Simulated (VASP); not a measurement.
Set up this calculation in VASP 6.6.1, as the native input.

| Quantity | Value |
| --- | --- |
| Task | relaxation of cell and atoms |
| Functional | PBE |
| Potentials or basis | VASP PAW PBE potentials, recommended |
| Cutoff | 600 eV |
| k mesh | 5 × 5 × 5 |
| Occupations | fermi-dirac, width 0.05 eV |
| Spin | no spin polarisation |
| Hubbard terms | Pt d U = 8 eV |
| Potential folders | Sr Sr_sv, B B, Pt Pt |

The structure of SrB3Pt lies in POSCAR:

```
SrB3Pt
1.0
    4.5405600000      0.0000000000      0.0000000000
    0.0000000000      4.5405600000      0.0000000000
    0.0000000000      0.0000000000      4.5405600000
Sr B Pt
1 3 1
Direct
    0.0000000000      0.0000000000      0.0000000000
    0.5000000000      0.0000000000      0.0000000000
    0.0000000000      0.5000000000      0.0000000000
    0.0000000000      0.0000000000      0.5000000000
    0.5000000000      0.5000000000      0.5000000000
```

These files were run (other wordings do the same):

INCAR

```
PREC = Accurate
ENCUT = 600
EDIFF = 1E-6
ISMEAR = -1
SIGMA = 0.05
LREAL = F
LASPH = T
NELM = 60
ALGO = Normal
ISIF = 3
LWAVE = F
LCHARG = F
LMAXMIX = 4
LDAU = T
LDAUTYPE = 2
LDAUL = -1 -1 2
LDAUU = 0 0 8
LDAUJ = 0 0 0
LDAUPRINT = 1
GGA = PE
IBRION = 2
NSW = 60
EDIFFG = -0.01
```

KPOINTS

```
Automatic mesh
0
Gamma
  5 5 5
```

Potentials or basis: VASP PAW PBE potentials, recommended.

Launch:

```bash
$ cat potpaw_PBE.64/Sr_sv/POTCAR potpaw_PBE.64/B/POTCAR potpaw_PBE.64/Pt/POTCAR > POTCAR
$ mpirun -np 1 vasp_std > vasp.out
```

Results of the run:

```json
{
 "Relaxed volume": "22.79 Å³/atom",
 "Relaxed cell": "a = 4.848 Å, b = 4.848 Å, c = 4.848 Å, α = 90.00°, β = 90.00°, γ = 90.00°",
 "Space group after relaxing": "Pm-3m (No. 221)",
 "Energy gained by relaxing": "37.9 meV/atom",
 "Ionic steps": "4",
 "Pressure after relaxing": "0.0 GPa"
}
```

Caveat: the volume moved by over fifteen percent.

Run time: 47 s on 1 thread of AMD EPYC 9R45 (Zen 5), with other jobs on the host, peak memory 0.19 GiB.

A closer look at the VASP input:

There is a warning in the output of the VASP run above:

```
Your highest band is occupied at some k-points! Unless you are
performing a calculation for an insulator or semiconductor, without
unoccupied bands, you have included TOO FEW BANDS!! Please increase
the parameter NBANDS in file INCAR to ensure that the highest band
is unoccupied at all k-points. It is always recommended to include
a few unoccupied bands to accelerate the convergence of
molecular-dynamics runs (even for insulators or semiconductors),
since the presence of unoccupied bands improves wavefunction
prediction and helps to suppress 'band-crossings'.
```

With 18 bands the highest one wasn't always empty. A run without an empty band can't tell whether further states should be occupied, and if they should, its results are off.

So the calculation was run again with this line in the INCAR, all else as before:

```
NBANDS = 26
```

The warning no longer appears.

|  | first run | second run |
| --- | --- | --- |
| relaxed volume per atom (Å³) | 22.79 | 22.79 |
| relaxed length of the first cell vector (Å) | 4.848 | 4.848 |

Here the values hardly move, which could only be known by checking.

Both runs used VASP 6.6.1, the later one in a build with local bug fixes. The second took 66 s on one core of an Intel Xeon 6975P-C, on a shared host.
